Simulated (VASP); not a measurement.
# HfN2: structure and properties in VASP

What structure does HfN2 take at this level, and what are its properties? The steps: relaxing cell and atoms (PBEsol), second relaxation, single point with fields (PBEsol), band structure (PBEsol), density of states (PBEsol), bands along the symmetry lines (TB-mBJ), bands along the symmetry lines (PBEsol + SOC), electric field gradients (PBEsol) and ionic relaxation at fixed cell (PBEsol), changed input. The cell is invented: it takes the structure of a Materials Project entry for WN2 (space group 187 there), with some of its atoms replaced by other elements, volume scaled by an estimate. It may not be a known or stable phase.

Method: PBEsol; plane waves and PAW (Hf_pv, N), in the first sound run; inputs show where later runs differ, in VASP 6.6.1.

Report form: the programs' logs are mostly left out.

## 1. The starting structure

Before any relaxation, the start is as follows. It takes space group P-6m2 (No. 187, hexagonal). Conventional cell: a = 2.730 Å, b = 2.730 Å, c = 3.652 Å, α = 90.00°, β = 90.00°, γ = 120.00°. Hf has 6 N at 1.96 Å nearest. Nearest to N lie 1 N at 1.33 Å and 3 Hf at 1.96 Å. It derives from WN2. it takes the structure of a Materials Project entry for WN2 (space group 187 there), with some of its atoms replaced by other elements, volume scaled by an estimate. Farther neighbours and most contacts between anions are not listed.

Structure file:

```xyz
3
Lattice="2.7304 0.0000 0.0000 -1.3652 2.3646 0.0000 0.0000 0.0000 3.6523" Properties=species:S:1:pos:R:3 pbc="T T T"
Hf    1.3652    0.7882    1.8262
N     0.0000    0.0000    2.9885
N     0.0000    0.0000    0.6638
```

## 2. Relaxing cell and atoms (PBEsol)

The start need not lie at this functional's minimum. ISIF = 3 frees volume, shape and positions, and EDIFFG sets the threshold on forces and stress at which the search stops. PBEsol restores the gradient expansion of exchange and is tuned for the cells of solids.

INCAR

```
SYSTEM = HfN2
PREC = Accurate
ENCUT = 520
EDIFF = 1E-06
NELM = 100
ISMEAR = 0
SIGMA = 0.05
LREAL = .FALSE.
ALGO = Normal
GGA = PS
LORBIT = 11
LWAVE = .FALSE.
LCHARG = .FALSE.
IBRION = 2
NSW = 60
ISIF = 3
EDIFFG = -0.01
```

POSCAR

```
HfN2
1.0
    2.7304110000      0.0000000000      0.0000000000
   -1.3652060000      2.3646050000      0.0000000000
    0.0000000000      0.0000000000      3.6523070000
Hf N
1 2
Direct
    0.6666666700      0.3333333300      0.5000000000
    0.0000000000      0.0000000000      0.8182490400
    0.0000000000      0.0000000000      0.1817509600
```

KPOINTS

```
Automatic mesh
0
Gamma
9 9 6
0 0 0
```

PAW data sets: Hf_pv and N (PBE family, release 64).

On the command line:

```sh
mpirun -np 1 vasp_std
```

The job ended after 1.7 min (1 MPI rank of Intel Xeon Platinum 8488C (Sapphire Rapids), shared host; peak memory 0.15 GiB).

The k-mesh is coarse for a metal. Harder data sets than Hf_pv exist (the GW ones), and pressures, volumes and forces can shift noticeably with them. The PAW data sets were made with PBE, which is usual practice but a small mismatch for other functionals. After so large a change of volume the plane waves of the start cell no longer fit, so the final stress carries a basis-set error. The run keeps the 12 symmetry operations of its start, so it cannot find a distortion of lower symmetry.

The steps of the relaxation:

```tsv
step	energy less that of the first step (eV)	largest force (eV/Å)	pressure (GPa)	volume (Å³)
1	0.0000	3.9854	169.00	23.58
2	4.4389	1.1610	-44.99	64.53
3	-3.5339	5.4625	-9.20	35.12
4	-3.6653	5.3329	0.51	33.55
5	-3.6941	5.2084	7.99	32.54
6	-3.5764	1.5551	-24.09	37.80
7	-4.0801	0.2475	-11.86	34.55
8	-4.2275	2.0507	3.80	33.19
9	-4.3791	0.8149	-3.03	33.77
10	-4.3759	1.2193	2.57	33.13
11	-4.3988	0.0309	-0.65	33.45
12	-4.3988	0.0518	-0.60	33.44
13	-4.3990	0.0271	0.49	33.32
14	-4.3991	0.0009	0.11	33.36
15	-4.3991	0.0066	-0.01	33.38
```

```tsv
cell as run	before	after	change
a (Å)	2.730	3.197	+17.1 %
b (Å)	2.730	3.197	+17.1 %
c (Å)	3.652	3.770	+3.2 %
volume (Å³/atom)	7.86	11.13	+41.5 %
```

The atoms that moved most (Å, as changes of fractional coordinates times the final cell):

```tsv
atom	dx	dy	dz	length
N2	0.000	0.000	-0.020	0.020
N3	0.000	0.000	0.020	0.020
```

The relaxed structure:

```xyz
3
Lattice="3.1974 0.0000 0.0000 -1.5987 2.7691 0.0000 0.0000 0.0000 3.7698" Properties=species:S:1:pos:R:3 pbc="T T T"
Hf    1.5987    0.9230    1.8849
N     0.0000    0.0000    3.0650
N     0.0000    0.0000    0.7049
```

This step gave:

```
electrons                       : 20
bands                           : 14
irreducible k-points            : 48
symmetry operations             : 12
free energy (TOTEN)             : -30.13 eV
energy at zero smearing         : -30.13 eV
Fermi energy                    : 5.995 eV
pressure                        : -0.007868 GPa
metallic                        : yes
SCF cycles over all ionic steps : 130
```

It ends with a largest force of 0.007 eV/Å and a pressure of -0.01 GPa.

## 3. Second relaxation

A relaxation keeps the plane waves of the cell it began with, so it is repeated from the new cell, on a basis made for it. The mesh changes with the cell too.

INCAR is that of step 2.

POSCAR

```
HfN2
1.0
    3.1974344228     -0.0000001051      0.0000000000
   -1.5987178879      2.7690590463      0.0000000000
    0.0000000000      0.0000000000      3.7698323808
Hf N
1 2
Direct
    0.6666666700      0.3333333300      0.5000000000
    0.0000000000      0.0000000000      0.8130225613
    0.0000000000      0.0000000000      0.1869774387
```

KPOINTS

```
Automatic mesh
0
Gamma
8 8 6
0 0 0
```

On the command line:

```sh
mpirun -np 1 vasp_std
```

Run time: 50 s. Hardware: 1 MPI rank; peak memory 0.16 GiB.

Step by step:

```tsv
step	energy less that of the first step (eV)	largest force (eV/Å)	pressure (GPa)	volume (Å³)
1	0.0000	0.1281	4.59	33.38
2	0.0065	0.0891	-6.13	34.94
3	-0.0106	0.0382	-0.34	34.05
4	-0.0109	0.0418	0.19	34.03
5	-0.0113	0.0411	-0.04	34.04
6	-0.0113	0.0594	0.06	34.03
7	-0.0113	0.0006	-0.02	34.03
```

```tsv
conventional cell, symmetrised	before	after	change
a (Å)	3.197	3.227	+0.9 %
b (Å)	3.197	3.227	+0.9 %
c (Å)	3.770	3.774	+0.1 %
volume (Å³/atom)	11.13	11.34	+2.0 %
```

Final coordinates:

```
Hf N
1.0
     3.22680    0.00000    0.00000
    -1.61340    2.79449    0.00000
     0.00000    0.00000    3.77424
Hf N
1 2
Direct
  0.66667 0.33333 0.50000
  0.00000 0.00000 0.81181
  0.00000 0.00000 0.18819
```

This step gave:

- irreducible k-points: 40
- free energy (TOTEN): -30.27 eV
- energy at zero smearing: -30.27 eV
- Fermi energy: 5.798 eV
- pressure: -0.01540 GPa
- SCF cycles over all ionic steps: 48

It ends with a largest force of 0.001 eV/Å and a pressure of -0.02 GPa.

## 4. Single point with fields (PBEsol)

A single point on the relaxed cell gives a clean self-consistent state, with density, ELF and potential written out.

Changes to INCAR since step 3:

```diff
@@ -12,6 +12,5 @@
 LWAVE = .FALSE.
-LCHARG = .FALSE.
-IBRION = 2
-NSW = 60
-ISIF = 3
-EDIFFG = -0.01
+LCHARG = .TRUE.
+ISIF = 2
+LELF = .TRUE.
+LVHAR = .TRUE.
```

POSCAR

```
HfN2
1.0
    3.2267951798     -0.0000001142      0.0000000000
   -1.6133982797      2.7944862001      0.0000000000
    0.0000000000      0.0000000000      3.7742408865
Hf N
1 2
Direct
    0.6666666700      0.3333333300      0.5000000000
    0.0000000000      0.0000000000      0.8118065567
    0.0000000000      0.0000000000      0.1881934433
```

KPOINTS is that of step 3.

On the command line:

```sh
mpirun -np 1 vasp_std
```

The job ended after 10 s (1 MPI rank; peak memory 0.15 GiB).

This step gave:

```yaml
scf_cycles: 13
pressure: 0.01167 GPa
```

Valence electrons inside each PAW sphere by angular momentum. Sphere charges, by row:

```tsv
atom	s (e)	p (e)	d (e)	tot (e)
Hf1	0.331	6.648	1.664	8.644
N2	1.229	2.52	0	3.749
N3	1.229	2.52	0	3.749
```

Electrostatic potential energy in the ac plane at fractional y = 0.000, with atoms of N within 0.2 Å of it. With pseudopotentials it is smooth inside the atoms' cores, unlike the true potential.

Ten even steps from '0' (-53 eV) to '9' (2 eV):
```
23689999999999863
00179999999999710
31058999999998501
31058999999998501
00169999889999610
12689988888899862
78899887777889988
99998877777788999
99998877777788999
99998877777788999
99998877777788999
78899887777889988
12689988888899862
00169999889999610
31058999999998501
31058999999998501
00179999999999710
23689999999999863
67889999999999887
```
Columns run along a (3.2 Å; values clipped at the 3rd and 97th percentile), rows up along c (3.8 Å). Atoms in or near the plane, at fractional coordinates: N at (0.00, 0.81), N at (0.00, 0.19).

ELF in the ac plane at fractional y = 0.000, with atoms of N within 0.2 Å of it. It is the smooth field of the valence electrons, not physical close to the nuclei.

Ten even steps from '0' (0.03) to '9' (0.88):
```
88764210000124678
45787531001357875
02799751001579972
03899851001589983
46999741001479996
78998521111258998
77875211111125787
44432112332112344
11110012332100111
11110012332100111
44432112332112344
77875211111125787
78998521111258998
46999741001479996
03899851001589983
02799751001579972
45787531001357875
88764210000124678
99753100000013579
```
Columns run along a (3.2 Å), rows up along c (3.8 Å). Atoms in or near the plane, at fractional coordinates: N at (0.00, 0.81), N at (0.00, 0.19).

Valence density in the ac plane at fractional y = 0.000, with atoms of N within 0.2 Å of it. It is the smooth field of the valence electrons, not physical close to the nuclei.

Ten even steps from '_' (0.1 e/Å³) to '@' (3.8 e/Å³):
```
**++--::..________________..::--++
####++--..________________..--++##
%%@@##==::________________::==##@@
@@@@%%==::..____________..::==%%@@
%%%%**--::..____________..::--**%%
++++==::..________________..::==++
::::::....________________....::::
......__________....__________....
______________........____________
______________........____________
......__________....__________....
::::::....________________....::::
++++==::..________________..::==++
%%%%**--::..____________..::--**%%
@@@@%%==::..____________..::==%%@@
%%@@##==::________________::==##@@
####++--..________________..--++##
**++--::..________________..::--++
++==--..____________________..--==
```
Columns run along a (3.2 Å), rows up along c (3.8 Å). Atoms in or near the plane, at fractional coordinates: N at (0.00, 0.81), N at (0.00, 0.19).

In this run the pressure is 0.01 GPa, small enough to go on.

## 5. Band structure (PBEsol)

The mesh alone shows little of the dispersion and can miss band extrema, so KPOINTS_OPT adds a path through the symmetry points after the self-consistent cycle.

Changes to INCAR since step 4:

```diff
@@ -12,5 +12,2 @@
 LWAVE = .FALSE.
-LCHARG = .TRUE.
-ISIF = 2
-LELF = .TRUE.
-LVHAR = .TRUE.
+LCHARG = .FALSE.
```

POSCAR is that of step 4.

KPOINTS is that of step 4.

KPOINTS_OPT

```
Line mode
16
Line-mode
Reciprocal
  0.00000000   0.00000000   0.00000000 GAMMA
  0.50000000   0.00000000   0.00000000 M

  0.50000000   0.00000000   0.00000000 M
  0.33333333   0.33333333   0.00000000 K

  0.33333333   0.33333333   0.00000000 K
  0.00000000   0.00000000   0.00000000 GAMMA

  0.00000000   0.00000000   0.00000000 GAMMA
  0.00000000   0.00000000   0.50000000 A

  0.00000000   0.00000000   0.50000000 A
  0.50000000   0.00000000   0.50000000 L

  0.50000000   0.00000000   0.50000000 L
  0.33333333   0.33333333   0.50000000 H

  0.33333333   0.33333333   0.50000000 H
  0.00000000   0.00000000   0.50000000 A

  0.50000000   0.00000000   0.50000000 L
  0.50000000   0.00000000   0.00000000 M

  0.33333333   0.33333333   0.00000000 K
  0.33333333   0.33333333   0.50000000 H
```

On the command line:

```sh
mpirun -np 1 vasp_std
```

The job ended after 41 s (1 MPI rank; peak memory 0.17 GiB).

Spin-orbit coupling is off here; with elements this heavy it splits and shifts levels by tenths of an eV or more.

Electronic bands along the path, in eV, zero at the Fermi level; # counts the bands kept:

```tsv
point	#2	#3	#4	#5	#6	#7
Γ	-5.16	-5.16	-0.46	-0.46	0.50	3.31
0.47 of the way	-6.40	-4.80	-1.13	-0.60	0.25	3.20
M	-6.98	-4.43	-1.77	-0.99	-0.07	4.25
0.47 of the way	-6.95	-4.95	-2.68	0.05	0.22	3.41
K	-6.71	-5.74	-3.21	0.70	0.85	2.33
0.47 of the way	-6.76	-4.83	-1.94	-0.11	0.07	3.45
Γ	-5.16	-5.16	-0.46	-0.46	0.50	3.31
0.47 of the way	-4.88	-4.88	-1.44	-1.44	1.02	3.19
A	-4.34	-3.59	-2.55	-2.55	0.57	4.36
0.47 of the way	-4.88	-3.93	-3.43	-1.61	1.51	4.21
L	-5.42	-4.24	-3.40	-0.20	1.54	4.96
0.47 of the way	-5.22	-4.34	-3.05	-0.59	1.75	4.36
H	-4.89	-4.64	-2.06	-1.61	1.92	4.31
0.47 of the way	-5.15	-4.01	-3.50	-1.16	1.96	4.05
A	-4.34	-3.59	-2.55	-2.55	0.57	4.36
jump to L	-5.42	-4.24	-3.40	-0.20	1.54	4.96
0.47 of the way	-6.14	-5.06	-2.07	-0.85	0.68	4.79
M	-6.98	-4.43	-1.77	-0.99	-0.07	4.25
jump to K	-6.71	-5.74	-3.21	0.70	0.85	2.33
0.53 of the way	-5.93	-5.91	-2.19	-0.68	1.34	3.23
H	-4.89	-4.64	-2.06	-1.61	1.92	4.31
```

Of the projections kept (Hf, N), the largest for each band there; the rest of the weight can lie on other orbitals:

```tsv
point	#2	#3	#4	#5	#6	#7
Γ	N 0.70	N 0.70	N 0.64	N 0.64	Hf 0.84	Hf 0.51
M	N 0.69	N 0.83	N 0.54	N 0.66	Hf 0.93	Hf 0.79
K	N 0.72	N 0.73	Hf 0.52	N 0.78	Hf 0.87	Hf 0.89
Γ	N 0.70	N 0.70	N 0.64	N 0.64	Hf 0.84	Hf 0.51
A	N 0.84	N 0.90	Hf 0.55	Hf 0.55	Hf 0.76	Hf 0.92
L	N 0.73	N 0.85	Hf 0.53	N 0.69	Hf 0.75	Hf 0.70
```

There is no gap at this level.

## 6. Density of states (PBEsol)

Here the states are counted by energy and projected on the atoms. The mesh is finer than in the run before.

Changes to INCAR since step 5:

```diff
@@ -5,3 +5,3 @@
 NELM = 100
-ISMEAR = 0
+ISMEAR = -5
 SIGMA = 0.05
@@ -13 +13,2 @@
 LCHARG = .FALSE.
+NEDOS = 2001
```

POSCAR is that of step 5.

KPOINTS

```
Automatic mesh
0
Gamma
12 12 9
0 0 0
```

On the command line:

```sh
mpirun -np 1 vasp_std
```

The job ended after 33 s (1 MPI rank; peak memory 0.18 GiB).

With tetrahedra the forces and stress of a metal are not exact derivatives of the energy.

Numbers from this step:

| Quantity | Value |
| --- | --- |
| SCF cycles | 15 |
| irreducible k-points | 95 |
| Fermi energy | 5.891 eV |
| pressure | -0.1484 GPa |
| DOS at the Fermi level | 0.8259 states/eV/cell |

The density of states has structure finer than the step of the table below, so its rows give means over 1 eV, whole bins alone (the curve runs from -12.0 to 3.86 eV). Peaks (eV: height): total -7.0: 2.81, -6.7: 2.95, -5.4: 3.35, -5.0: 4.69; N p -6.7: 1.28, -5.4: 1.73, -5.0: 2.52, -0.9: 1.33; Hf d -5.4: 0.397, -5.0: 0.521, -1.0: 0.443, 1.0: 0.769; Hf p -7.0: 0.206, -5.0: 0.206, -2.4: 0.206, -0.9: 0.294; N s -10.9: 0.633.

States under -12.0 eV and over 3.9 eV are left out. The density of states by energy, zero at the Fermi level; means over each step; values in states/eV/cell:

```tsv
energy (eV)	total	N p	Hf d	Hf p	N s
-11	0.700	0.0646	0.0644	0.0282	0.379
-10	0.0409	0.00370	0.00162	0.00287	0.0232
-9	0.0333	0.0164	0.00237	9.5e-4	0.00178
-8	0.489	0.243	0.0469	0.0220	0.0231
-7	1.57	0.688	0.148	0.0872	0.0396
-6	1.28	0.613	0.152	0.0536	0.0342
-5	2.41	1.29	0.263	0.0994	0.0339
-4	0.217	0.132	0.0149	0.0122	0.00844
-3	0.888	0.311	0.175	0.0822	0.00479
-2	1.21	0.478	0.306	0.0923	0.00342
-1	1.66	0.789	0.320	0.152	0.00594
0	0.714	0.164	0.274	0.0608	0.00382
1	1.15	0.134	0.616	0.0397	0.0275
2	0.359	0.0502	0.200	0.0118	0.00912
3	0.464	0.0778	0.190	0.0184	0.0121
```

Force by atom:

```tsv
atom	x (eV/Å)	y (eV/Å)	z (eV/Å)	size
Hf1	0.0000	0.0000	0.0000	0.0000
N2	0.0000	0.0000	0.0579	0.0579
N3	0.0000	0.0000	-0.0579	0.0579
```

The finer mesh and the other smearing move the Fermi level by +0.09 eV from the 8×8×6 run, one measure of the sampling error in the zero of the bands above. Of the states within 0.3 eV of the Fermi level, the largest shares in the PAW spheres are Hf d 40 %, N p 20 % and Hf p 9 %. The rest lies in smaller channels or between the spheres.

## 7. Bands along the symmetry lines (TB-mBJ)

This step: TB-mBJ; plane waves and PAW (Hf_pv, N); invented cell (VASP 6.6.1).

The mesh alone shows little of the dispersion and can miss band extrema, so KPOINTS_OPT adds a path through the symmetry points after the self-consistent cycle. TB-mBJ is a local potential fitted to gaps: it costs far less than a hybrid but gives no energy.

INCAR

```
SYSTEM = HfN2
PREC = Accurate
ENCUT = 520
EDIFF = 1E-06
NELM = 150
ISMEAR = 0
SIGMA = 0.05
LREAL = .FALSE.
ALGO = Normal
METAGGA = MBJ
LASPH = .TRUE.
LORBIT = 11
LWAVE = .FALSE.
LCHARG = .FALSE.
```

POSCAR is that of step 6.

KPOINTS

```
Automatic mesh
0
Gamma
8 8 6
0 0 0
```

KPOINTS_OPT is that of step 5.

On the command line:

```sh
mpirun -np 1 vasp_std
```

It took 98 s on 1 MPI rank; peak memory 0.17 GiB.

This functional is a potential without an energy, so its energies, forces and stress mean nothing and are not read.

Numbers from this step:

```yaml
scf_cycles: 65
irreducible_k_points: 40
fermi_energy: 7.366 eV
metallic: no
least_gap_on_mesh_and_path: 0.7334 eV
least_direct_gap_on_mesh_and_path: 1.200 eV
valence_top_at_k: 0.3333, 0.3333, 0
conduction_bottom_at_k: 0.4, 0, 0
least_direct_gap_at_k: 0.2667, 0.2667, 0
```

Electronic bands along the path, in eV, zero at the valence-band top; v1 is the highest filled band, c1 the lowest empty one:

```tsv
point	v4	v3	v2	v1	c1	c2
Γ	-5.80	-5.80	-1.18	-1.18	1.84	3.99
0.47 of the way	-6.76	-5.45	-1.82	-1.29	1.13	4.01
M	-7.24	-5.07	-2.44	-1.62	0.74	4.91
0.47 of the way	-7.19	-5.47	-3.28	-0.63	0.88	4.09
K	-6.94	-6.10	-3.79	0.00	1.23	3.20
0.47 of the way	-7.05	-5.43	-2.58	-0.82	0.85	4.23
Γ	-5.80	-5.80	-1.18	-1.18	1.84	3.99
0.47 of the way	-5.53	-5.53	-2.07	-2.07	2.07	3.98
A	-5.02	-4.23	-3.12	-3.12	1.00	4.39
0.47 of the way	-5.51	-4.50	-3.77	-2.25	1.98	4.50
L	-6.02	-4.82	-3.71	-0.96	1.85	5.40
0.47 of the way	-5.72	-4.90	-3.39	-1.23	1.97	4.63
H	-5.29	-5.23	-2.61	-1.92	1.97	4.53
0.47 of the way	-5.69	-4.59	-3.79	-1.84	2.47	4.10
A	-5.02	-4.23	-3.12	-3.12	1.00	4.39
jump to L	-6.02	-4.82	-3.71	-0.96	1.85	5.40
0.47 of the way	-6.67	-5.67	-2.51	-1.57	1.28	5.34
M	-7.24	-5.07	-2.44	-1.62	0.74	4.91
jump to K	-6.94	-6.10	-3.79	0.00	1.23	3.20
0.53 of the way	-6.49	-6.21	-2.63	-1.31	1.57	4.03
H	-5.29	-5.23	-2.61	-1.92	1.97	4.53
```

Of the projections kept (Hf, N), the largest for each band there; the rest of the weight can lie on other orbitals:

```tsv
point	v4	v3	v2	v1	c1	c2
Γ	N 0.70	N 0.70	N 0.66	N 0.66	Hf 0.87	Hf 0.55
M	N 0.71	N 0.82	N 0.55	N 0.66	Hf 0.93	Hf 0.87
K	N 0.76	N 0.75	Hf 0.50	N 0.77	Hf 0.91	Hf 0.94
Γ	N 0.70	N 0.70	N 0.66	N 0.66	Hf 0.87	Hf 0.55
A	N 0.84	N 0.91	Hf 0.53	Hf 0.53	Hf 0.76	Hf 0.93
L	N 0.73	N 0.86	N 0.51	N 0.68	Hf 0.77	Hf 0.73
```

The gap is 0.73 eV, indirect, from K to a point between the labelled ones.

## Going back: LASPH was left off

The input of the density-of-states run in step 6 doesn't set LASPH, which is off by default. Inside the PAW spheres, exchange and correlation then miss part of what the density's non-spherical shape contributes. That usually matters most for d and f shells, such as those of Hf, and VASP doesn't warn of it.

The rerun turns LASPH on. Its thresholds are tighter too, and the first input is also run with tightened thresholds, to tell their effect from the setting's. Changes to INCAR:

```diff
-EDIFF = 1E-06
+EDIFF = 1E-08
-NELM = 100
+NELM = 300
+KPAR = 2
+LASPH = .TRUE.
```

KPAR shares the k points among the ranks. The runs side by side:

| run | LASPH | pressure (GPa) | largest force (eV/Å) | wall time |
| --- | --- | --- | --- | --- |
| first run | off | -0.15 | 0.058 | 33 s |
| tighter thresholds | off | -0.15 | 0.058 | 28 s |
| rerun | on | -0.14 | 0.030 | 39 s |

The first run was on 1 MPI rank of Intel Xeon Platinum 8488C (Sapphire Rapids), shared host. The new runs used another build of VASP 6.6.1, on 2 MPI ranks of AMD EPYC (Zen 4) in a virtual machine, shared host.

Other runs of this study shared this setting, and were rerun too:

| run | quantity | first | rerun | wall time, on various hosts |
| --- | --- | --- | --- | --- |
| PBEsol cell relaxation, 9×9×6 mesh (step 2) | volume (Å³/atom) | 11.126 | 11.126 | 1.7 min (1 rank) → 57 s (2 ranks) |
|  | lattice constant a (Å) | 3.197 | 3.197 |  |
| PBEsol cell relaxation, 8×8×6 mesh (step 3) | volume (Å³/atom) | 11.344 | 11.344 | 50 s (1 rank) → 29 s (2 ranks) |
|  | lattice constant a (Å) | 3.227 | 3.227 |  |

The largest force goes from 0.058 to 0.030 eV/Å. Single force components change by up to 0.027 eV/Å. The new values replace the first ones. The other numbers above are still those of the first settings.

(Part 1 of 2 ends here.)

[Lines on the potential files, build, host, timing and source positions are cut from VASP's logs without a mark.]

[Logs are printed without paths, hosts, clocks, repeated set-up lines and the standing remarks that a program may print on its own settings, such as how far it seeks lower states.]

[Hosts, paths, dates, database ids (printed as entryN), source tags and the programs' standing remarks are cut or masked in the printed files.]
